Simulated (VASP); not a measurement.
Input of a VASP 6.6.1 run:

Contents of INCAR:

```
SYSTEM = InSb2As3
PREC     = Normal         ! precision mode
ENCUT    = 520            ! plane-wave cutoff, eV
EDIFF    = 1E-4           ! SCF threshold, eV
ISMEAR   = 0              ! smearing method
SIGMA    = 0.15           ! smearing width, eV
LREAL    = .False.        ! projectors in reciprocal space
LASPH    = .True.         ! aspherical terms in the spheres
NELM     = 60             ! most SCF steps
ALGO     = Fast           ! electronic algorithm
ISIF     = 3              ! what is computed and relaxed
LWAVE    = .False.        ! write WAVECAR
LCHARG   = .False.        ! write CHGCAR
GGA      = PE             ! functional
IBRION   = 2              ! ionic algorithm
NSW      = 24             ! ionic steps
EDIFFG   = -0.08          ! ionic threshold
KPAR     = 2
```

KPOINTS

```
regular mesh
0
Gamma
  4 4 1
  0 0 0
```

POSCAR

```
InSb2As3
1.0
    3.7457384200      0.0000000000      0.0000000000
    0.0000000000      3.7457384200      0.0000000000
    0.0000000000      0.0000000000     13.9386402300
In Sb As
1 2 3
Direct
    0.0000000000      0.0000000000      0.0000000000
    0.5000000000      0.5000000000      0.8681410000
    0.5000000000      0.5000000000      0.1318590000
    0.0000000000      0.0000000000      0.6647679800
    0.0000000000      0.0000000000      0.3352320200
    0.5000000000      0.5000000000      0.5000000000
```

Potentials or basis: VASP PAW PBE potentials, release 64 (In_d, Sb, As).

Command:

```bash
$ cat potpaw_PBE.64/In_d/POTCAR potpaw_PBE.64/Sb/POTCAR potpaw_PBE.64/As/POTCAR > POTCAR
$ mpirun -np 2 vasp_std > vasp.out
```

(1) What does it give for the relaxed volume?

(2) Predict the relaxed cell.

(3) Estimate the space group after relaxing (to 0.05 Å).

Answers

(1) 23.63 Å³/atom.

(2) a = 3.560 Å, b = 3.560 Å, c = 11.190 Å, α = 90.00°, β = 90.00°, γ = 90.00°.

(3) P4/mmm (No. 123).

Caveat: the k mesh is coarse (spacing up to 0.45 Å⁻¹), so the values aren't converged; the volume moved by over 15 % at a fixed basis, so the end points are rough.

Run time: the PBE cell relaxation behind this (6 atoms in its input) took 92 s of wall time on 2 MPI ranks of Intel Xeon 6975P-C (Granite Rapids). The host was shared, so the time is rough.

A second look at the settings:

There is a warning in the output of the VASP run above:

```
Your highest band is occupied at some k-points! Unless you are
performing a calculation for an insulator or semiconductor, without
unoccupied bands, you have included TOO FEW BANDS!! Please increase
the parameter NBANDS in file INCAR to ensure that the highest band
is unoccupied at all k-points. It is always recommended to include
a few unoccupied bands to accelerate the convergence of
molecular-dynamics runs (even for insulators or semiconductors),
since the presence of unoccupied bands improves wavefunction
prediction and helps to suppress 'band-crossings'.
```

With 23 bands the highest one wasn't always empty. A run without an empty band can't tell whether further states should be occupied, and if they should, its results are off.

The run was repeated with this line in the INCAR, and nothing else changed:

```
NBANDS = 33
```

The warning no longer appears.

|  | first run | second run |
| --- | --- | --- |
| relaxed volume per atom (Å³) | 23.63 | 23.46 |
| relaxed length of the first cell vector (Å) | 3.560 | 3.565 |
| relaxed length of the third cell vector (Å) | 11.190 | 11.074 |

The relaxed cell differs a little between the runs, which may also reflect where each relaxation stopped.

Both runs used VASP 6.6.1, the later one in a build with local bug fixes that don't change this comparison. The second took 184 s on one core of an Intel Xeon 6975P-C, on a shared host.
